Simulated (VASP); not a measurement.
Write the native input for VASP 6.6.1 that does the following.

```yaml
Task: single point
Functional: LDA
Potentials_or_basis: VASP PAW LDA potentials, release 64 (Mg_sv, O)
Cutoff: 600 eV
k_mesh: 6 × 6 × 6
Occupations: gaussian, width 0.05 eV
Spin: no spin polarisation
Dipole_correction: no
Further_INCAR_settings: ALGO = Normal; EDIFF = 1e-06; NBANDS = 24
```

The structure of MgO lies in POSCAR:

```
MgO
1.0
    3.4863778627      0.0000000000      0.0000000000
   -1.7431889314      3.0192917963      0.0000000000
    0.0000000000      0.0000000000      4.1780412200
Mg O
2 2
Direct
    0.6666666667      0.3333333333      0.7500000000
    0.3333333333      0.6666666667      0.2500000000
    0.6666666667      0.3333333333      0.2500000000
    0.3333333333      0.6666666667      0.7500000000
```

The input as run:

INCAR

```
ALGO     = Normal         # electronic algorithm
EDIFF    = 1E-6           # SCF threshold, eV
ENCUT    = 600            # plane-wave cutoff, eV
GGA_COMPAT= F            
ISIF     = 2              # what is computed and relaxed
ISMEAR   = 0              # smearing method
LASPH    = T              # aspherical terms in the spheres
LCHARG   = T              # write CHGCAR
LELF     = T              # ELF
LREAL    = F              # projectors in reciprocal space
LVHAR    = T            
LWAVE    = F              # write WAVECAR
NBANDS   = 24             # bands
NELM     = 120            # most SCF steps
PREC     = Accurate       # precision mode
SIGMA    = 0.05           # smearing width, eV
```

KPOINTS

```
k-points
0
Gamma
  6 6 6
```

Potentials or basis: VASP PAW LDA potentials, release 64 (Mg_sv, O).

Command:

```bash
$ cat potpaw_LDA.64/Mg_sv/POTCAR potpaw_LDA.64/O/POTCAR > POTCAR
$ mpirun -np 1 vasp_std > vasp.out
```

Results of the run:

```
Pressure               : -3.7 GPa
Band gap on the k mesh : 3.35 eV, direct
```

Caveat: the cutoff is under 1.25 times the usual one of these potentials, so pressure, stress and relaxed cells hold a basis-set (Pulay) error.

Run time: 16 s on 1 thread of AMD EPYC 9R45 96-Core Processor (Zen 5), on a shared host, peak memory 0.13 GiB.

Checking the settings:

There is a fault in the input of the VASP run above. ENCUT = 600 eV leaves little margin over the default cutoff (ENMAX) of the Mg_sv potential. An incomplete basis shows most in the stress, where it acts as a false pressure (Pulay stress), and so also in a relaxed cell. The usual choice for stresses is about 1.3 times the largest ENMAX.

So the calculation was run again with this line in the INCAR, all else as before:

```
ENCUT = 650
```

|  | first run | second run |
| --- | --- | --- |
| pressure (GPa) | -3.72 | -4.04 |
| gap on the k mesh (eV) | 3.35 | 3.35 |

With the change the pressure falls by 0.32 GPa. As far as this setting goes, the second run's values are the better ones. The other settings and the input cell are as before, and weren't tested.

Both runs used VASP 6.6.1, the later one in a build with local bug fixes that don't change this comparison. The second took 13 s on one core of an Intel Xeon 6975P-C, on a shared host.
